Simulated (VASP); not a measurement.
# SiC (F-43m) in VASP: settings compared

Aim: see how the results for SiC move with the level of theory and the settings. Levels: PBE, r2SCAN. Tasks: dielectric tensor.

Program: VASP 6.6.1. These are calculated values, not measurements. Logs are shortened: lines on timing, memory, paths and dates and some standing lists are left out, and cuts for length are marked.

## Step 1: The cell of the first run

It takes space group F-43m (No. 216, cubic). The conventional cell has a = 4.356 Å, b = 4.356 Å, c = 4.356 Å, α = 90.00°, β = 90.00°, γ = 90.00°. Si (site symmetry -43m) has 4 C at 1.89 Å within 2.5 Å. C (site symmetry -43m) has 4 Si at 1.89 Å within 2.5 Å.

## Step 2: Dielectric tensor, PBE

Contents of INCAR:

```
SYSTEM = SiC
PREC = Accurate ; ENCUT = 520
EDIFF = 1E-8 ; ISMEAR = 0
SIGMA = 0.01 ; LREAL = .False.
LASPH = .True. ; NELM = 60
ALGO = Normal ; ISIF = 2
LWAVE = .False. ; LCHARG = .False.
GGA = PE ; LEPSILON = .True.
```

Contents of KPOINTS:

```
regular mesh
0
Gamma
  8 8 8
  0 0 0
```

Contents of POSCAR:

```
SiC
1.0
    0.0000000000      2.1780523525      2.1780523525
    2.1780523525      0.0000000000      2.1780523525
    2.1780523525      2.1780523525      0.0000000000
Si C
1 1
Direct
    0.0000000000      0.0000000000      0.0000000000
    0.2500000000      0.2500000000      0.2500000000
```

Potentials or basis: VASP PAW PBE potentials, release 64 (Si, C).

Launch:

```console
$ cat potpaw_PBE.64/Si/POTCAR potpaw_PBE.64/C/POTCAR > POTCAR
$ mpirun -np 1 vasp_std > vasp.out
```

OUTCAR:

```text
SYSTEM = SiC
   PREC = Accurate
   ENCUT = 520
   EDIFF = 1E-8
   ISMEAR = 0
   LREAL = .False.
   LASPH = .True.
   NELM = 60
   ISIF = 2
   GGA = PE
   LEPSILON = .True.

 ion  position               nearest neighbor table
   1  0.000  0.000  0.000-   2 1.89   2 1.89   2 1.89   2 1.89
   2  0.250  0.250  0.250-   1 1.89   1 1.89   1 1.89   1 1.89

  LATTYP: Found a face centered cubic cell.
 ALAT       =     4.3561047050

  Lattice vectors:

 A1 = (   0.0000000000,   2.1780523525,   2.1780523525)
 A2 = (   2.1780523525,   0.0000000000,   2.1780523525)
 A3 = (   2.1780523525,   2.1780523525,   0.0000000000)

Analysis of symmetry for initial positions (statically):
=====================================================================
 Subroutine PRICEL returns:
 Original cell was already a primitive cell.

 Routine SETGRP: Setting up the symmetry group for a
 face centered cubic supercell.

 Subroutine GETGRP returns: Found 24 space group operations
 (whereof 24 operations were pure point group operations)
 out of a pool of 48 trial point group operations.

The static configuration has the point symmetry T_d .

Analysis of symmetry for dynamics (positions and initial velocities):
=====================================================================
 Subroutine PRICEL returns:
 Original cell was already a primitive cell.

 Routine SETGRP: Setting up the symmetry group for a
 face centered cubic supercell.

 Subroutine GETGRP returns: Found 24 space group operations
 (whereof 24 operations were pure point group operations)
 out of a pool of 48 trial point group operations.

The dynamic configuration has the point symmetry T_d .

 Subroutine INISYM returns: Found 24 space group operations
 (whereof 24 operations are pure point group operations),
[... 420 lines left out ...]
 -----------------------------------------------------------------------------
  energy-cutoff  :      520.00
  volume of cell :       20.66
      direct lattice vectors                 reciprocal lattice vectors
     0.000000000  2.178052352  2.178052352    -0.229562893  0.229562893  0.229562893
     2.178052352  0.000000000  2.178052352     0.229562893 -0.229562893  0.229562893
     2.178052352  2.178052352  0.000000000     0.229562893  0.229562893 -0.229562893

 POSITION                                       TOTAL-FORCE (eV/Angst)
 -----------------------------------------------------------------------------------
      0.00000      0.00000      0.00000        -0.000000      0.000000      0.000000
      1.08903      1.08903      1.08903         0.000000     -0.000000     -0.000000
 -----------------------------------------------------------------------------------
    total drift:                                0.000000      0.000000      0.000000

  FREE ENERGIE OF THE ION-ELECTRON SYSTEM (eV)
  ---------------------------------------------------
  free  energy   TOTEN  =       -15.0560908367 eV

  energy  without entropy=      -15.0560908367  energy(sigma->0) =      -15.05609084

 HEAD OF MICROSCOPIC STATIC DIELECTRIC TENSOR (INDEPENDENT PARTICLE, excluding Hartree and local field effects)
 ------------------------------------------------------
           7.342084     0.000000    -0.000000
          -0.000000     7.342084     0.000000
           0.000000     0.000000     7.342084
 ------------------------------------------------------

 Free energy of the ion-electron system (eV)
  ---------------------------------------------------
  ---------------------------------------------------
  free energy    TOTEN  =        -0.37558368 eV

  energy without entropy =       -0.37558368

------------------------ aborting loop because EDIFF is reached ----------------------------------------

--------------------------------------- Ionic step        2  -------------------------------------------

------------------------ aborting loop because EDIFF is reached ----------------------------------------

--------------------------------------- Ionic step        3  -------------------------------------------

 Free energy of the ion-electron system (eV)
  ---------------------------------------------------
  ---------------------------------------------------
  free energy    TOTEN  =        -0.37558379 eV

  energy without entropy =       -0.37558379

------------------------ aborting loop because EDIFF is reached ----------------------------------------

 PIEZOELECTRIC TENSOR FIELD DIRECTION 3  (e Angst)
 -----------------------------------------------------------------------------
    -0.00050 -1.28085  0.00000           ( -0.00000 -0.05477  0.00000)
    -1.28085 -0.00050  0.00000           ( -0.05477 -0.00000  0.00000)
     0.00000  0.00000  0.00053           (  0.00000  0.00000 -0.00000)

 PIEZOELECTRIC TENSOR FIELD DIRECTION 3  (C/m^2)
 -----------------------------------------------------------------------------
    -0.00038 -0.99306  0.00000
    -0.99306 -0.00038  0.00000
     0.00000  0.00000  0.00041

 MACROSCOPIC STATIC DIELECTRIC TENSOR (including local field effects in DFT)
 ------------------------------------------------------
           7.107134    -0.000000     0.000000
          -0.000000     7.107134    -0.000000
          -0.000000     0.000000     7.107134
 ------------------------------------------------------

 PIEZOELECTRIC TENSOR (including local field effects)  for field in x, y, z        (e  Angst)
          XX          YY          ZZ          XY          YZ          ZX
  --------------------------------------------------------------------------------
  x    -0.00000     0.00000    -0.00000     0.00000    -1.27740     0.00000
  y     0.00000     0.00000    -0.00000     0.00000     0.00000    -1.27740
  z     0.00000    -0.00000     0.00000    -1.27740     0.00000     0.00000

 PIEZOELECTRIC TENSOR (including local field effects)  for field in x, y, z        (C/m^2)
          XX          YY          ZZ          XY          YZ          ZX
  --------------------------------------------------------------------------------
  x    -0.00000     0.00000    -0.00000     0.00000    -0.99038     0.00000
  y     0.00000     0.00000    -0.00000     0.00000     0.00000    -0.99038
  z     0.00000    -0.00000     0.00000    -0.99038     0.00000     0.00000

 BORN EFFECTIVE CHARGES (including local field effects) (in |e|, cummulative output)
 ---------------------------------------------------------------------------------
 ion    1
    1     2.70248    -0.00000     0.00000
    2     0.00000     2.70248    -0.00000
    3    -0.00000    -0.00000     2.70248
 ion    2
    1    -2.70248     0.00000    -0.00000
    2     0.00000    -2.70248     0.00000
    3     0.00000     0.00000    -2.70248
```

OSZICAR:

```text
N       E                     dE             d eps       ncg     rms          rms(c)
DAV:   1     0.532036607339E+01    0.53204E+01   -0.40176E+03   464   0.837E+02
DAV:   2    -0.165785145160E+02   -0.21899E+02   -0.20906E+02   704   0.111E+02
DAV:   3    -0.169144786734E+02   -0.33596E+00   -0.33596E+00   496   0.174E+01
[... 12 lines left out ...]
RMM:   5    -0.375281314138E+00   -0.38383E-02   -0.19661E-04  2496   0.126E-01    0.118E-02
RMM:   6    -0.375452077859E+00   -0.17076E-03   -0.31731E-06  2641   0.149E-02    0.560E-03
RMM:   7    -0.375576832314E+00   -0.12475E-03   -0.86753E-07  2562   0.834E-03    0.484E-04
RMM:   8    -0.375585158838E+00   -0.83265E-05   -0.61737E-08  2725   0.102E-03    0.205E-04
RMM:   9    -0.375583648229E+00    0.15106E-05   -0.16165E-08  2598   0.479E-04    0.418E-05
RMM:  10    -0.375583793177E+00   -0.14495E-06   -0.36867E-09  1712   0.538E-05    0.947E-06
```

stdout:

```text
POSCAR found type information on POSCAR SiC
 POSCAR found :  2 types and       2 ions
 scaLAPACK will be used
 LDA part: xc-table for (Slater+PW92), standard interpolation
 POSCAR, INCAR and KPOINTS ok, starting setup
 FFT: planning ... GRIDC
 FFT: planning ... GRID_SOFT
 FFT: planning ... GRID
 WAVECAR not read
 entering main loop
 Linear response reoptimize wavefunctions to high precision
 Linear response G [H, r] |phi>, progress :
  Direction:   1
 Linear response G [H, r] |phi>, progress :
  Direction:   2
 Linear response G [H, r] |phi>, progress :
  Direction:   3
 Linear response to external field (no local field effect), progress :
  Direction:   1
 dielectric tensor                  component  1 :     8.900     4.216     0.670
 Linear response to external field (no local field effect), progress :
  Direction:   2
 dielectric tensor                  component  2 :     4.216     8.761    -0.634
 Linear response to external field (no local field effect), progress :
  Direction:   3
 dielectric tensor                  component  3 :     0.668    -0.634     4.365
 Linear response to external field, progress :
  Direction:   1
 dielectric tensor                  component  1 :     7.107     1.742     1.088
 Linear response to external field, progress :
  Direction:   2
 dielectric tensor                  component  2 :     1.628     7.107     1.073
 Linear response to external field, progress :
  Direction:   3
 dielectric tensor                  component  3 :     1.279     1.551     7.107
 Born effective charges drift removed
```

It took 24 s on 1 thread of Intel Xeon 6975P-C (Granite Rapids), shared host; peak memory 0.16 GiB.

What came out:

| Property | Result |
| --- | --- |
| Band gap on the k mesh | 1.35 eV (least direct gap 4.54 eV) |
| Electronic dielectric tensor (diagonal) | 7.11 |
| Born charges (mean of the diagonal) | Si +2.70; C -2.70 e |

Electronic dielectric tensor:
```
7.11 0.00 0.00
0.00 7.11 0.00
0.00 0.00 7.11
```

Born effective charge tensors (e):
atom 1, Si
```
2.70 0.00 0.00
0.00 2.70 0.00
0.00 0.00 2.70
```
atom 2, C
```
-2.70  0.00  0.00
 0.00 -2.70  0.00
 0.00  0.00 -2.70
```

## Step 3: Dielectric tensor, r2SCAN

Contents of INCAR:

```
PREC     = Accurate       # precision mode
ENCUT    = 520            # plane-wave cutoff, eV
EDIFF    = 1E-8           # SCF threshold, eV
ISMEAR   = 0              # smearing method
SIGMA    = 0.01           # smearing width, eV
LREAL    = F              # projectors in reciprocal space
LASPH    = T              # aspherical terms in the spheres
NELM     = 80             # most SCF steps
ALGO     = Normal         # electronic algorithm
ISIF     = 2              # what is computed and relaxed
LWAVE    = F              # write WAVECAR
LCHARG   = F              # write CHGCAR
METAGGA  = R2SCAN         # meta-GGA
LMIXTAU  = T            
LCALCEPS = T
```

Contents of KPOINTS:

```
regular mesh
0
Gamma
  8 8 8
```

POSCAR is that of step 2.

Potentials or basis: VASP PAW PBE potentials, release 64 (Si, C).

Launch:

```console
$ cat potpaw_PBE.64/Si/POTCAR potpaw_PBE.64/C/POTCAR > POTCAR
$ mpirun -np 1 vasp_std > vasp.out
```

OUTCAR:

```text
PREC = Accurate
   ENCUT = 520
   EDIFF = 1E-8
   ISMEAR = 0
   LREAL = F
   LASPH = T
   NELM = 80
   ISIF = 2
   METAGGA = R2SCAN

 ion  position               nearest neighbor table
   1  0.000  0.000  0.000-   2 1.89   2 1.89   2 1.89   2 1.89
   2  0.250  0.250  0.250-   1 1.89   1 1.89   1 1.89   1 1.89

  LATTYP: Found a face centered cubic cell.
 ALAT       =     4.3561047050

  Lattice vectors:

 A1 = (   0.0000000000,   2.1780523525,   2.1780523525)
 A2 = (   2.1780523525,   0.0000000000,   2.1780523525)
 A3 = (   2.1780523525,   2.1780523525,   0.0000000000)

Analysis of symmetry for initial positions (statically):
=====================================================================
 Subroutine PRICEL returns:
 Original cell was already a primitive cell.

 Routine SETGRP: Setting up the symmetry group for a
 face centered cubic supercell.

 Subroutine GETGRP returns: Found 24 space group operations
 (whereof 24 operations were pure point group operations)
 out of a pool of 48 trial point group operations.

The static configuration has the point symmetry T_d .

Analysis of symmetry for dynamics (positions and initial velocities):
=====================================================================
 Subroutine PRICEL returns:
 Original cell was already a primitive cell.

 Routine SETGRP: Setting up the symmetry group for a
 face centered cubic supercell.

 Subroutine GETGRP returns: Found 24 space group operations
 (whereof 24 operations were pure point group operations)
 out of a pool of 48 trial point group operations.

[... 409 lines left out ...]
 k-point    24 :      -0.3750    0.2500    0.1250
  band No.  band energies     occupation
      1      -3.9021      2.00000
      2      -0.0925      2.00000
      3       4.1468      2.00000
      4       5.6511      2.00000
      5   10000.0000      0.00000
      6   10000.0000      0.00000
      7   10000.0000      0.00000
      8   10000.0000      0.00000

 [... further k-points ...]

------------------------ aborting loop because EDIFF is reached ----------------------------------------

            Ionic dipole moment: p[ion]=(     4.35610     4.35610     4.35610 ) |e| Angst

 Total electronic dipole moment: p[elc]=(     0.00272     0.00272     0.00899 ) |e| Angst

 MACROSCOPIC STATIC DIELECTRIC TENSOR (including local field effects)
 ------------------------------------------------------
           6.488539    -0.000000    -0.000000
           0.000000     6.488539    -0.000000
           0.000000     0.000000     6.488539
 ------------------------------------------------------

 PIEZOELECTRIC TENSOR (including local field effects) (e Angst)
          XX          YY          ZZ          XY          YZ          ZX
  --------------------------------------------------------------------------------
  x     0.00000    -0.00000    -0.00000     0.00000    -1.25240     0.00000
  y     0.00000    -0.00000     0.00000     0.00000     0.00000    -1.25240
  z     0.00000     0.00000    -0.00000    -1.25240    -0.00000    -0.00000

 PIEZOELECTRIC TENSOR (including local field effects) (C/m^2)
          XX          YY          ZZ          XY          YZ          ZX
  --------------------------------------------------------------------------------
  x     0.00000    -0.00000    -0.00000     0.00000    -0.97100     0.00000
  y     0.00000    -0.00000     0.00000     0.00000     0.00000    -0.97100
  z     0.00000     0.00000    -0.00000    -0.97100    -0.00000    -0.00000

 BORN EFFECTIVE CHARGES (including local field effects) (in |e|, cummulative output)
 ---------------------------------------------------------------------------------
 ion    1
    1     2.69594     0.00000     0.00000
    2     0.00000     2.69594    -0.00000
    3     0.00000     0.00000     2.69594
 ion    2
    1    -2.69594    -0.00000     0.00000
    2     0.00000    -2.69594    -0.00000
    3     0.00000     0.00000    -2.69594

  FORCE on cell =-STRESS in cart. coord.  units (eV):
  Direction    XX          YY          ZZ          XY          YZ          ZX
  --------------------------------------------------------------------------------------
  -------------------------------------------------------------------------------------
  Total       -0.0186111     -0.0186111     -0.0186111      0.0000000      0.0000000      0.0000000
  in kB       -1.4429365     -1.4429365     -1.4429365      0.0000000      0.0000000      0.0000000
  external PRESSURE =      -1.4429365 kB  Pullay stress =       0.0000000 kB

 VOLUME and BASIS-vectors are now :
 -----------------------------------------------------------------------------
  energy-cutoff  :      520.00
  volume of cell :       20.66
      direct lattice vectors                 reciprocal lattice vectors
     0.000000000  2.178052352  2.178052352    -0.229562893  0.229562893  0.229562893
     2.178052352  0.000000000  2.178052352     0.229562893 -0.229562893  0.229562893
     2.178052352  2.178052352  0.000000000     0.229562893  0.229562893 -0.229562893

 POSITION                                       TOTAL-FORCE (eV/Angst)
 -----------------------------------------------------------------------------------
      0.00000      0.00000      0.00000        -0.000000     -0.000000     -0.000000
      1.08903      1.08903      1.08903         0.000000      0.000000      0.000000
 -----------------------------------------------------------------------------------
    total drift:                               -0.000001     -0.000001     -0.000001

  FREE ENERGIE OF THE ION-ELECTRON SYSTEM (eV)
  ---------------------------------------------------
  free  energy   TOTEN  =       -19.3261204888 eV

  energy  without entropy=      -19.3261204888  energy(sigma->0) =      -19.32612049
```

OSZICAR:

```text
N       E                     dE             d eps       ncg     rms          rms(c)
DAV:   1     0.442129450046E+00    0.44213E+00   -0.41549E+03   464   0.864E+02
DAV:   2    -0.219980884143E+02   -0.22440E+02   -0.21440E+02   704   0.115E+02
[... 13 lines left out ...]
DMP:   9    -0.193261203846E+02   -0.11816E-07   -0.49159E-07  1200   0.140E-06  -0.334E-07
DMP:  10    -0.193261204184E+02   -0.33858E-07   -0.42971E-07  1200   0.830E-07   0.471E-07
DMP:  11    -0.193261204498E+02   -0.31421E-07   -0.28325E-07  1200   0.446E-07   0.504E-07
DMP:  12    -0.193261204709E+02   -0.21021E-07   -0.16641E-07  1200   0.234E-07   0.350E-07
DMP:  13    -0.193261204831E+02   -0.12230E-07   -0.83268E-08  1200   0.105E-07   0.199E-07
DMP:  14    -0.193261204888E+02   -0.56838E-08   -0.31906E-08  1200   0.383E-08   0.798E-08
   1 F= -.19326120E+02 E0= -.19326120E+02  d E =-.259968E-16
```

It took 6.4 min on 1 thread of Intel Xeon 6975P-C (Granite Rapids), shared host; peak memory 0.23 GiB.

What came out:

| Item | Value |
| --- | --- |
| Band gap on the k mesh | 1.72 eV (least direct gap 5.06 eV) |
| Electronic dielectric tensor (diagonal) | 6.49 |
| Born charges (mean of the diagonal) | Si +2.70; C -2.70 e |

Levels at points of the mesh, in eV from the valence-band top:
```
           k point  band 1  band 2  band 3  band 4  band 5  band 6  band 7  band 8
(0.00, 0.00, 0.00)  -16.19    0.00    0.00    0.00    6.85    7.86    7.86    7.86
(0.50, 0.00, 0.00)  -12.56   -8.83   -1.11   -1.11    6.00    7.76    7.76   10.96
(0.50, 0.50, 0.00)  -11.10   -8.05   -3.34   -3.34    1.72    4.83   15.15   15.15
```

Electronic dielectric tensor:
```
6.49 0.00 0.00
0.00 6.49 0.00
0.00 0.00 6.49
```

Born effective charge tensors (e):
atom 1, Si
```
2.70 0.00 0.00
0.00 2.70 0.00
0.00 0.00 2.70
```
atom 2, C
```
-2.70  0.00  0.00
 0.00 -2.70  0.00
 0.00  0.00 -2.70
```

Dipole moments of the cell (e·Å, modulo the quantum; the electronic one includes what the last applied field induces): ionic 4.356, 4.356, 4.356; electronic 0.003, 0.003, 0.009

Caveat: the PAW data sets were made with another functional, which shifts forces and pressure a little. A k mesh can miss the band edges.

A second look at the settings:

The output of one of the VASP runs behind these results (SiC, r2SCAN, 8×8×8 mesh) holds a warning:

```
One or more components of EFIELD_PEAD are too large for comfort. In
all probability, you are too near to the onset of Zener tunneling.
Possible SOLUTIONS:
) Choose a smaller electric field.
) Use a less dense grid of k-points.
```

The finite field is too strong for this gap and k mesh. Near the onset of Zener tunnelling the polarised state is no longer stable, and the response needn't be linear. A weaker field also needs a tight EDIFF, as the signal shrinks with it.

So the calculation was run again with this line in the INCAR, and nothing else changed:

```
EFIELD_PEAD = 0.002 0.002 0.002
```

The warning no longer appears.

|  | first run | second run |
| --- | --- | --- |
| electronic dielectric constant, mean of the diagonal | 6.49 | 6.64 |
| largest Born charge in size, mean of the diagonal (e) | 2.70 | 2.76 |

With the change the largest Born charge rises by 0.06 e and the dielectric constant rises by 0.15 (2.3 %). The weaker field's signal is nearer the noise of the electronic convergence, so the difference is a guide to the uncertainty rather than a correction.

Both runs used VASP 6.6.1, the later one in a build with local bug fixes that don't change this comparison. The second took 258 s on one core of an Intel Xeon 6975P-C, on a shared host.
